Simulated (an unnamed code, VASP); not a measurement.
# Cross-check of ZrSe2 between VASP and the unnamed code, part 3 of 3

Aim: how closely do two programs agree when they are given the same cell, functional and k mesh?  The cell comes out of the VASP series on this material, whose earlier steps may have relaxed, scaled or displaced it; both programs get it as it stands.

VASP 6.6.1 and the unnamed code.

So far: Starting point; VASP: zone-centre phonons, PBE.

**3. The unnamed code: zone-centre phonons, PBE**

Level of this step: the unnamed code beside VASP: Kohn-Sham DFT, plane waves, PBE (unnamed code).

The unnamed code runs on its default PAW (the set named soft_2) files.

The same cell, functional and mesh now go to the unnamed code, which takes its cutoff from its data sets.

Contents of input.yaml:

```yaml
crystal:
  lattice:
    - [3.798, 0.0, 0.0]
    - [-1.899, 3.289164, 0.0]
    - [0.0, 0.0, 6.192]
  atoms:
    - { symbol: Zr, position: [0.0, 0.0, 0.0] }
    - { symbol: Se, position: [0.333333, 0.666667, 0.2546983659] }
    - { symbol: Se, position: [0.666667, 0.333333, 0.7453016341] }
hamiltonian:
  xc: pbe
  pseudopotentials: { kind: paw }
kpoints:
  mp_grid: { grid: [12, 12, 6] }
scf:
  occupations: { method: fixed }
phonons:
  method: dfpt
  qpoints: [[0, 0, 0]]
  dielectric: true
  rigid_motions: translations
```

Launch:

```console
$ dft run input.yaml --threads 4 --pin off --max-ram 9216MiB --backend cpu --events-out ev --progress --plain --runs-dir out
```

Numbers of over 12 decimals in the logs are rounded to 6 here.

What it wrote:

```text
Warning: the atoms were moved onto the symmetric positions of the space group found under crystal.symmetry.tolerance 1.0e-5 (fractional; no operation is sought that the atoms, as they stand in a round, miss by more than twice it, and no atom is moved by as much as it), and the run uses the moved positions. Before a round's move an operation carried an atom to 3.80e-6 Å from where it should land, the largest such dist [...]
Engine: dft, x86_64-unknown-linux-gnu
Pseudopotentials: kind: paw
Pseudopotential: Zr, paw, valence charge 12, recommended cutoff 420 eV (normal), Zr.paw
Pseudopotential: Se, paw, valence charge 16, recommended cutoff 420 eV (normal), Se.paw
Functional definition: PBE
  parameter kappa = 0.804
  parameter beta = 0.066725
  exchange = pbe_x(kappa = kappa, mu = beta*pi^2/3)
  correlation = pbe_c(beta = beta)
Crystal: 3 atoms, lattice volume = 77.352 Å³
Basis set: ecut = 420 eV, 1521 PW (Γ), exchange–correlation on 54×54×90 points (8 copies of the dense FFT grid, shifted against one another)
Bands: 27, of which v1, the nominal top of the filled ones, is band 22 counted from 1 (21 counted from 0)
Symmetry: 12 space group operations
k-points: 242 of 864 (irreducible under 2 space group operations, time reversal used)
Non-local potential: Zr, projectors of the file, l = 0: 3, l = 1: 2, l = 2: 2, l = 3: 2
Non-local potential: Se, projectors of the file, l = 0: 2, l = 1: 2, l = 2: 3, l = 3: 1
PAW form: soft (Blöchl's): semilocal exchange-correlation on the pseudo side does not see the compensation charge
PAW one-centre angular grid: Zr, 590 points (default); XC on 64 Gauss nodes
PAW one-centre angular grid: Se, 590 points (default); XC on 64 Gauss nodes
Initial density: superposition of atomic densities (neutral atoms: chi_scale 0, normalization atom), corrected by the library's trained network
Initial wavefunctions: pseudopotential atomic-orbital guess
Functional: x = pbe(κ = 0.804, μ = 0.219515), c = pbe(β = 0.066725)
SCF iter   1: F=—  HF=-15126.049193 eV  |F-HF|=—  |Δ(HF+E_count)|=         —  Δρ=1.11e-3  dr2=5.90e-4  ethr=1.77e-3  ⟨swp⟩=4.0  Hψ=23413  notcnv=0  defer=344
preconditioner: auto → Resta (q_TF=auto, 2.483 Å⁻¹)  ε∞=5.7  [insulator: Δε(μ)=0.309 eV  Ē_g=7.831 eV  n_scr=22 (ndim 8)  ℏωp=16.9 eV  f_vac=0.059  ε∞_Penn≈5.7]
SCF iter   2: F=—  HF=-15126.049090 eV  |F-HF|=—  |Δ(HF+E_count)|=   1.03e-4  Δρ=6.16e-4  dr2=1.71e-4  ethr=1.34e-6  ⟨swp⟩=2.0  Hψ=14272  notcnv=0  defer=722
SCF iter   3: F=—  HF=-15126.049283 eV  |F-HF|=—  |Δ(HF+E_count)|=   1.93e-4  Δρ=1.68e-4  dr2=4.58e-5  ethr=3.88e-7  ⟨swp⟩=2.0  Hψ=11816  notcnv=0  defer=698
SCF iter   4: F=—  HF=-15126.049272 eV  |F-HF|=—  |Δ(HF+E_count)|=   1.12e-5  Δρ=7.58e-5  dr2=4.34e-6  ethr=1.04e-7  ⟨swp⟩=2.0  Hψ=11374  notcnv=0  defer=250
SCF iter   5: F=—  HF=-15126.049275 eV  |F-HF|=—  |Δ(HF+E_count)|=   3.14e-6  Δρ=2.28e-5  dr2=3.92e-7  ethr=9.86e-9  ⟨swp⟩=2.0  Hψ=11374  notcnv=0  defer=242
SCF iter   6: F=—  HF=-15126.049275 eV  |F-HF|=—  |Δ(HF+E_count)|=   3.98e-7  Δρ=1.23e-5  dr2=1.30e-7  ethr=8.92e-10  ⟨swp⟩=2.0  Hψ=11374  notcnv=0  defer=242
SCF iter   7: F=—  HF=-15126.049275 eV  |F-HF|=—  |Δ(HF+E_count)|=   3.64e-9  Δρ=3.29e-6  dr2=8.44e-9  ethr=2.95e-10  ⟨swp⟩=2.0  Hψ=11374  notcnv=0  defer=242
SCF iter   8: F=—  HF=-15126.049275 eV  |F-HF|=—  |Δ(HF+E_count)|=   1.17e-8  Δρ=7.91e-7  dr2=3.71e-10  ethr=1.92e-11  ⟨swp⟩=2.0  Hψ=8228  notcnv=0  defer=242
SCF iter   9: F=-15126.049275 eV  HF=-15126.049275 eV  |F-HF|=4.00e-11  |Δ(HF+E_count)|=  5.48e-10  Δρ=1.61e-7  dr2=2.28e-11  ethr=1.00e-12  ⟨swp⟩=11.0  Hψ=38629  notcnv=0
SCF 1 converged in 9 iterations: F = -15126.049275 eV  dr2 = 2.28e-11
  greatest PAW one-centre occupation: 1.000 electrons in one spin orbital (limit 2), on the Se atom at site 2 (counted from 0), in its partial waves of l = 2
NSCF: frozen V_eff on 57 k-points
DFPT response loops at Γ: preconditioner auto → Resta (q_TF=auto, 2.483 Å⁻¹)  ε∞=14.1 (no band partly filled); β = 1.00, the filter's whole step (`scf.mixing.beta` (0.50) is not read by the response loops at its default; to damp them type it under 1.00, their step now; it binds the ground state too); Broyden in place of MSR1
── the response to a field inside a basis, on 14×14×8 k-points: an SCF that follows is theirs, and a resumed run solves both again ──
Bands: 23, of which v1, the nominal top of the filled ones, is band 22 counted from 1 (21 counted from 0)
k-points: 420 of 1568 (irreducible under 4 space group operations)
Initial density: handed on by an earlier stage of this run
Initial wavefunctions: pseudopotential atomic-orbital guess (no wavefunctions were taken with the density)
Eigensolver: Dense (420 Hₖ)
SCF iter   1: F=—  HF=-15126.043486 eV  |F-HF|=—  |Δ(HF+E_count)|=         —  Δρ=7.25e-5  dr2=1.81e-6  ethr=1.00e-1
preconditioner: auto → Resta (q_TF=auto, 2.483 Å⁻¹)  ε∞=8.9  [insulator: Δε(μ)=0.398 eV  Ē_g=6.017 eV  n_scr=22 (ndim 8)  ℏωp=16.9 eV  f_vac=0.059  ε∞_Penn≈8.9]
SCF iter   2: F=—  HF=-15126.043488 eV  |F-HF|=—  |Δ(HF+E_count)|=   1.90e-6  Δρ=3.80e-5  dr2=3.33e-7  ethr=4.10e-9
SCF iter   3: F=-15126.043489 eV  HF=-15126.043489 eV  |F-HF|=1.86e-7  |Δ(HF+E_count)|=   9.16e-7  Δρ=1.66e-5  dr2=8.11e-8  ethr=7.57e-10
SCF 1 converged in 3 iterations: F = -15126.043489 eV  dr2 = 8.11e-8
  greatest PAW one-centre occupation: 1.000 electrons in one spin orbital (limit 2), on the Se atom at site 1 (counted from 0), in its partial waves of l = 2
DFPT response loops at Γ: preconditioner auto → Resta (q_TF=auto, 2.483 Å⁻¹)  ε∞=12.3 (no band partly filled); β = 1.00, the filter's whole step (`scf.mixing.beta` (0.50) is not read by the response loops at its default; to damp them type it under 1.00, their step now; it binds the ground state too); Broyden in place of MSR1
WARN: field response: inside a basis, on 14×14×8 points, no mesh in reach settles it: take ε∞, Z* and everything formed from them with what they may err, as stated (eps_inf_uncertainty, zstar_uncertainty_e), and compare with field_mesh: kpoints on a denser kpoints.mp_grid
WARN: field response: ε∞ stands inside a basis, on 14×14×8 points; the force constants stand on the 12×12×6 k-mesh, whose period is 12.77 times the interband length at k = (0.0000, 0.0000, 0.0000), direct gap 1.048 eV, under 14: take them and everything formed from them as unconverged, and compare with a denser kpoints.mp_grid
SCF converged after 9 iterations
Free energy (F): -15126.049275 eV
Harris-Foulkes:  -15126.049275 eV  (|F-HF|=4.00e-11)
Internal energy: -15126.049275 eV  (E = F + TS)
E sigma→0 (E₀):  -15126.049275 eV
Fermi energy:    8.740677 eV
--- Per-component energies (eV) ---
  E_band       = -897.182537
  E_kinetic    = 569.604291
  E_local      = -5842.237494  (includes V_loc(G=0)·N_el)
  E_nonlocal   = -1113.995884
  E_hartree    = 2759.131224
  E_xc         = -370.972590
  E_vxc        = -388.367195  (∫ρ·V_xc dr)
  E_paw        = -6775.331095  (= ΣΔE_a)
  E_vpaw       = 359.552600  (= ΣTr[D̂ρ^β])
  E_aug_tail   = -0.001164  (compensation charges beyond the density's cutoff)
  E_ewald      = -4352.246563
  E_smearing   = -0.000000  (= −TS)
  E_closure    = -0.000000  (closes the sum)
  Σ components = -15126.049275   (vs F -15126.049275, Δ=0.00e0)
--- Band table (eV; the first three rows and the last of 242) ---
  k-point 0: bands = [... 18 lower, 6.0990, 8.6892, 8.6892, 8.7407, 9.7888, 9.7888, 10.2191, 12.9113, ... 1 higher]
  k-point 1: bands = [... 18 lower, 6.1119, 8.1840, 8.6418, 8.6418, 9.7819, 9.7819, 10.4092, 13.0107, ... 1 higher]
  k-point 2: bands = [... 18 lower, 6.1387, 7.2058, 8.5496, 8.5496, 9.7675, 9.7675, 10.5699, 13.2172, ... 1 higher]
  k-point 241: bands = [... 18 lower, 6.1556, 6.2724, 6.7086, 7.1574, 10.2938, 10.5178, 11.4153, 12.8450, ... 1 higher]
--- Phonons (Γ-DFPT): 4 representative perturbations + reference, on 242 of 864 k-points (Σ response iterations 12) ---
  k mesh reduced under 2 symmetry operations, with k and −k counted as one. Each operation leaves every solved perturbation unchanged. A smaller set is not considered because the run solves the response to a homogeneous field
  ASR residual: 1.332e-4 → 0.000e0 eV/Å²; symmetrization residual: 2.503e-5 eV/Å²
  ASR residual per site (eV/Å²): 1.33e-4 7.69e-5 7.69e-5
  Γ frequencies (cm⁻¹): 0.00 0.00 0.00 102.05 102.05 141.50 141.50 186.75 238.83
  ε∞ (high-frequency dielectric tensor):
       15.729395     0.000000     0.000000
        0.000000    15.729395    -0.000000
        0.000000     0.000000     7.539909
  ε⁰ (static dielectric tensor: ions relaxed, cell fixed):
       75.335801     0.000000     0.000000
        0.000000    75.335801     0.000000
        0.000000     0.000000     8.269207
  ε⁰ − ε∞ (ionic part):
       59.606406     0.000000     0.000000
        0.000000    59.606406     0.000000
        0.000000     0.000000     0.729298
  softest optical mode at Γ: 102.05 cm⁻¹; the repairs (sum rule, projections) moved no ω² at Γ by more than (1.08 cm⁻¹)²
  Born effective charges Z* (e; rows j = field, columns β = displacement):
    site 0:
         7.51188   -0.00000    0.00000
        -0.00000    7.51188    0.00000
         0.00000    0.00000    1.94453
    site 1:
        -3.75594   -0.00000   -0.00000
         0.00000   -3.75594   -0.00000
        -0.00000   -0.00000   -0.97227
    site 2:
        -3.75594    0.00000   -0.00000
        -0.00000   -3.75594    0.00000
        -0.00000   -0.00000   -0.97227
  Z* charge neutrality: 3.746e-3 e pre-enforcement
  solved inside a basis spanned on kpoints, on 14×14×8 k-points, which do not settle them: ε∞ is read to err by 1.3e-1, Z* by 8.7e-2 e (field_mesh: kpoints solves on kpoints); Z* is corrected for what the basis lacks
  optical modes at Γ without the LO–TO term, one row a degenerate level:
      ω (cm⁻¹)  modes    IR ((D/Å)²/amu)
        102.05      2            45.0275
        141.50      2             0.0000
        186.75      1             0.0000
        238.83      1             1.5086
  optical modes at Γ + LO–TO along q̂ = [1.0000, 0.0000, 0.0000]:
      ω (cm⁻¹)  modes    IR ((D/Å)²/amu)
        102.05      1            22.5137
        141.50      2             0.0000
[...]
optical modes at Γ + LO–TO along q̂ = [0.0000, 1.0000, 0.0000]:
      ω (cm⁻¹)  modes    IR ((D/Å)²/amu)
[...]
141.50      2             0.0000
        186.75      1             0.0000
        223.34      1            22.5137
        238.83      1             1.5086
  optical modes at Γ + LO–TO along q̂ = [0.0000, 0.0000, 1.0000]:
      ω (cm⁻¹)  modes    IR ((D/Å)²/amu)
        102.05      2            45.0275
        141.50      2             0.0000
        186.75      1             0.0000
        250.11      1             1.5086
--- Phonons (arbitrary-q DFPT): 1 explicit q-point ---
  q = [0, 0, 0] (of the zone-centre solve; hermiticity 2.06e-6, symmetrization 1.06e-6): -0.00 -0.00 0.00 102.05 102.05 141.50 141.50 186.75 238.83
  sum rule: each row above includes the acoustic sum rule's correction from the zone centre's row sums; it moved no ω² by more than (0.63 cm⁻¹)²
```

Elapsed: 2.1 min, on 4 threads of AMD EPYC 9B14 (Zen 4), shared host; peak memory 2.6 GiB; 7.6 min of CPU time.

Reading the cycles: dr2 is the Hartree energy of the density residual (eV), the measure of convergence; HF is the Harris–Foulkes estimate of the energy, which meets the free energy F at convergence.

**4. Side by side**

Known differences besides the PAW data sets themselves: the data sets hold 44 valence electrons in the unnamed code (default PAW (the set named soft_2) files) and 24 in VASP; the cutoff is 420 eV in the unnamed code and 400 eV in VASP. Total energies have different zeros and are not compared.

Both answers:

```csv
quantity,unnamed code,VASP,difference
ε∞ xx,15.73,16.38,-3.99 %
ε∞ yy,15.73,16.38,-3.99 %
ε∞ zz,7.54,7.61,-0.91 %
Born charge of Zr1 (mean of the diagonal) (e),5.66,5.75,-0.10
Born charge of Se2 (mean of the diagonal) (e),-2.83,-2.88,+0.05
mode 4 to 5 (cm⁻¹),102.0,104.0,-1.91 %
mode 6 to 7 (cm⁻¹),141.5,142.0,-0.36 %
mode 8 (cm⁻¹),186.8,187.1,-0.18 %
mode 9 (cm⁻¹),238.8,239.5,-0.30 %
```

**5. Results**

- difference in mode 4 to 5 (zone-centre phonons, PBE): -1.9 %
- difference in ε∞ xx (zone-centre phonons, PBE): -4.0 %

What this shows: The difference in mode 4 to 5 is -1.9 % (zone-centre phonons, PBE), within the 3 % picked in this series as the mark of a large difference. Among the rows given in per cent, the largest difference of the zone-centre phonons, PBE pair is in ε∞ xx, -4.0 %; the dielectric tensor converges slowly with the mesh, which the unnamed code refines and VASP takes as typed. How closely two codes agree says nothing of how well the functional describes the real material.

**Rerun: too coarse a k mesh for the dielectric tensor**

The run discussed here is shown in an earlier part, not in this one.

The dielectric tensor of VASP's phonon run of ZrSe2 at PBE comes from a 12×12×6 mesh. It converges far more slowly with the k mesh than the energy does, because the transitions with the least energy weigh most and often lie in a small part of the zone. VASP doesn't warn of that, so only denser meshes can show it.

The rerun has a denser mesh (without the modes, to save time). Changes to INCAR:

```diff
-KPAR = 4
+KPAR = 16
-IBRION = 8
```

KPOINTS:

```
Automatic mesh
0
Gamma
24 24 12
0 0 0
```

KPAR shares the k points among the ranks. Before and after:

| run | k mesh | ε∞ xx | ε∞ zz |
| --- | --- | --- | --- |
| first run | 12×12×6 | 16.382 | 7.609 |
| the same again | 12×12×6 | 16.382 | 7.609 |
| test | 18×18×9 | 15.851 | 7.571 |
| rerun | 24×24×12 | 15.805 | 7.568 |

The last two rows agree within 0.046 in ε∞, so these results are converged in this setting to about that. The first run was on 4 MPI ranks of Intel Xeon 6975P-C (Granite Rapids), shared host. The new runs used another build of VASP 6.6.1, on 16 MPI ranks of AMD EPYC (Zen 4) in a virtual machine, shared host.

ε∞ xx goes from 16.382 to 15.805 (-3.5 %). These values supersede the first ones. Other numbers and conclusions above still rest on the first settings, and may be off too.

Beside the unnamed code, whose run is unchanged and keeps its own mesh (differences are the unnamed code less VASP):

| quantity | unnamed code | VASP, first | VASP, rerun | difference, first | difference, rerun |
| --- | --- | --- | --- | --- | --- |
| ε∞ xx | 15.729 | 16.382 | 15.805 | -0.653 | -0.076 |
| ε∞ zz | 7.540 | 7.609 | 7.568 | -0.069 | -0.028 |
| mean Born charge of the first Zr (e) | 5.656 | 5.751 | 5.674 | -0.095 | -0.018 |
| mean Born charge of the first Se (e) | -2.828 | -2.876 | -2.837 | +0.048 | +0.009 |

The rerun lies closer to the unnamed code in every row, so VASP's set-up was at least part of the first difference there.

[Lines on the potential files, build, host, timing and source positions are cut from VASP's logs without a mark.]

[Logs are printed without paths, hosts, clocks, repeated set-up lines and the standing remarks that a program may print on its own settings, such as how far it seeks lower states.]

[Hosts, paths, dates, database ids (printed as entryN), source tags and the programs' standing remarks are cut or masked in the printed files.]
